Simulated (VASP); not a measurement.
# Al16H (a cell with a defect): single point with PBE

The system is Al16H (a cell with a defect).

```
CELL_PARAMETERS angstrom
-4.13155 4.13155 4.13155
4.13155 -4.13155 4.13155
4.13155 4.13155 -4.13155
ATOMIC_POSITIONS crystal
Al 0.98214 0.98111 0.98128
Al 0.99939 0.24936 0.75372
Al 0.00547 0.50042 0.50064
Al 0.99946 0.75338 0.24960
Al 0.25059 0.99838 0.75377
Al 0.25052 0.24941 0.51830
Al 0.25056 0.51764 0.24966
Al 0.25047 0.75339 0.99862
Al 0.50144 0.00445 0.50070
Al 0.51861 0.24937 0.24958
Al 0.50160 0.50055 0.00480
Al 0.49541 0.74534 0.74569
Al 0.75464 0.99847 0.24977
Al 0.75449 0.24939 0.99863
Al 0.74651 0.49437 0.74571
Al 0.74654 0.74542 0.49458
H 0.25034 0.24940 0.25022
```

```json
{"Program": "VASP 6.6.1", "Task": "single point", "Functional": "PBE", "Potentials or basis": "VASP PAW PBE potentials, release 64 (Al, H)", "Cutoff": "400 eV", "k mesh": "3 × 3 × 3", "Occupations": "fermi-dirac, width 1 eV", "Spin": "no spin polarisation", "Dipole correction": "no", "Further INCAR settings": "ALGO = Normal; EDIFF = 1e-06; NBANDS = 38"}
```

* Pressure: 0.6 GPa
* Largest force: 0.017 eV/Å
* Band gap on the k mesh: zero (an odd number of electrons rules out a gap without spin polarisation)

Forces in eV/Å, atoms in the order of the input:
```
Al  -0.009 -0.006 -0.009
Al   0.002 -0.005 -0.001
Al   0.005  0.004  0.003
Al   0.004 -0.003 -0.004
Al  -0.004  0.003 -0.005
Al   0.009  0.007 -0.009
Al   0.011 -0.008  0.009
Al  -0.003 -0.003  0.004
Al   0.001  0.005  0.004
Al  -0.009  0.011  0.009
Al   0.003  0.004  0.003
Al   0.004 -0.005 -0.002
Al  -0.002  0.001 -0.006
Al  -0.001 -0.004  0.001
Al  -0.004  0.003 -0.002
Al  -0.002 -0.003  0.002
H   -0.004 -0.002  0.003
```

Levels at points of the mesh, in eV from the Fermi level:
| k point | band 21 | band 22 | band 23 | band 24 | band 25 | band 26 |
| --- | --- | --- | --- | --- | --- | --- |
| (0.00, 0.00, 0.00) | 1.11 | 1.11 | 1.11 | 1.24 | 1.24 | 1.24 |

Run time: 4.5 min on 1 thread of Intel(R) Xeon(R) Processor (Emerald Rapids), with other jobs on the host, peak memory 0.34 GiB.

Caveat: the highest band isn't always empty, so the run may have too few bands; so wide a smearing shifts energies and pressures.

A closer look at the VASP input:

There is a warning in the output of the VASP run above:

```
Your highest band is occupied at some k-points! Unless you are
performing a calculation for an insulator or semiconductor, without
unoccupied bands, you have included TOO FEW BANDS!! Please increase
the parameter NBANDS in file INCAR to ensure that the highest band
is unoccupied at all k-points. It is always recommended to include
a few unoccupied bands to accelerate the convergence of
molecular-dynamics runs (even for insulators or semiconductors),
since the presence of unoccupied bands improves wavefunction
prediction and helps to suppress 'band-crossings'.
```

With 38 bands the highest one wasn't always empty. A run without an empty band can't tell whether further states should be occupied, and if they should, its results are off.

So the calculation was run again with this line in the INCAR, and nothing else changed:

```
NBANDS = 54
```

The warning no longer appears.

|  | first run | second run |
| --- | --- | --- |
| energy per atom, σ → 0 (eV) | -3.6996 | -3.6774 |
| pressure (GPa) | 0.56 | 0.98 |
| largest force on an atom (eV/Å) | 0.017 | 0.005 |

With the change the energy per atom rises by 0.0222 eV and the pressure rises by 0.42 GPa. As far as this setting goes, the second run's values are the better ones. The other settings and the input cell are as before, and weren't tested.

Both runs used VASP 6.6.1, the later one in a build with local bug fixes that don't change this comparison. The second took 170 s on one core of an Intel Xeon 6975P-C, on a shared host.

The calculation was launched with:

```sh
cat potpaw_PBE.64/Al/POTCAR potpaw_PBE.64/H/POTCAR > POTCAR
mpirun -np 1 vasp_std > vasp.out
```
